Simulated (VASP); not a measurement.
Here is a VASP 6.6.1 calculation.

INCAR

```
ALGO     = Normal         # electronic algorithm
EDIFF    = 1E-7           # SCF threshold, eV
EDIFFG   = -0.04          # ionic threshold
ENCUT    = 500            # plane-wave cutoff, eV
GGA      = PE             # functional
GGA_COMPAT= False        
IBRION   = 2              # ionic algorithm
ISIF     = 3              # what is computed and relaxed
ISMEAR   = 0              # smearing method
ISPIN    = 2              # spin polarisation
LASPH    = True           # aspherical terms in the spheres
LCHARG   = False          # write CHGCAR
LMAXMIX  = 6              # l up to which the mixer works
LORBIT   = 11             # projections on sites
LREAL    = False          # projectors in reciprocal space
LWAVE    = False          # write WAVECAR
MAGMOM   = 0.06 0.4 0.03 0.03 0.03 # initial moments
NELM     = 200            # most SCF steps
NELMIN   = 4            
NSW      = 90             # ionic steps
PREC     = Accurate       # precision mode
SIGMA    = 0.1            # smearing width, eV
```

File KPOINTS:

```
k-points
0
Gamma
  4 4 4
```

File POSCAR:

```
SmNbS3
1.0
    4.6881812300      0.0000000000      0.0000000000
    0.0000000000      4.6881812300      0.0000000000
    0.0000000000      0.0000000000      4.6881812300
Sm Nb S
1 1 3
Direct
    0.0000000000      0.0000000000      0.0000000000
    0.5000000000      0.5000000000      0.5000000000
    0.0000000000      0.5000000000      0.5000000000
    0.5000000000      0.0000000000      0.5000000000
    0.5000000000      0.5000000000      0.0000000000
```

Potentials or basis: VASP PAW PBE potentials, release 64 (Sm_3, Nb_sv, S), 4f in core.

Run with:

```sh
$ cat potpaw_PBE.64/Sm_3/POTCAR potpaw_PBE.64/Nb_sv/POTCAR potpaw_PBE.64/S/POTCAR > POTCAR
$ mpirun -np 1 vasp_std > vasp.out
```

Q: Predict the net moment.

A: 0.83 μB per cell.

Q: Estimate the space group after relaxing (to 0.1 Å).

A: Pm-3m (No. 221).

Q: Predict the site moments.

A: Sm +0.05; Nb +0.45; S +0.01 μB.

Q: What does it give for the relaxed cell?

A: a = 4.776 Å, b = 4.776 Å, c = 4.776 Å, α = 90.00°, β = 90.00°, γ = 90.00°.

Step by step:
```
step  energy change (eV)  largest force (eV/Å)  pressure (GPa)  volume (Å³)
   1              0.0000                0.0000            5.96       103.04
   2             -0.0154                0.0000           -4.52       114.91
   3             -0.1042                0.0000           -0.04       108.97
```

Caveat: the magnetic or orbital state may not be the lowest; the highest band isn't always empty, so the run may have too few bands.

Run time: the PBE cell relaxation behind this (5 atoms in its input) took 2.3 min (wall time) on one MPI rank of Intel Xeon Platinum 8488C (Sapphire Rapids). The host was shared, so the time is rough.

A second look at the settings:

The output of the VASP run above holds a warning:

```
Your highest band is occupied at some k-points! Unless you are
performing a calculation for an insulator or semiconductor, without
unoccupied bands, you have included TOO FEW BANDS!! Please increase
the parameter NBANDS in file INCAR to ensure that the highest band
is unoccupied at all k-points. It is always recommended to include
a few unoccupied bands to accelerate the convergence of
molecular-dynamics runs (even for insulators or semiconductors),
since the presence of unoccupied bands improves wavefunction
prediction and helps to suppress 'band-crossings'.
```

With 25 bands the highest one wasn't always empty. A run without an empty band can't tell whether further states should be occupied, and if they should, its results are off.

The run was repeated with this line in the INCAR, all else as before:

```
NBANDS = 35
```

The warning no longer appears.

|  | first run | second run |
| --- | --- | --- |
| relaxed volume per atom (Å³) | 21.79 | 21.79 |
| relaxed length of the first cell vector (Å) | 4.776 | 4.776 |
| size of the cell's net moment (μB) | 0.83 | 0.83 |

Here the values hardly move, which could only be known by checking.

Both runs used VASP 6.6.1, the later one in a build with local bug fixes. The second took 194 s on one core of an Intel Xeon Platinum 8375C, on a shared host.
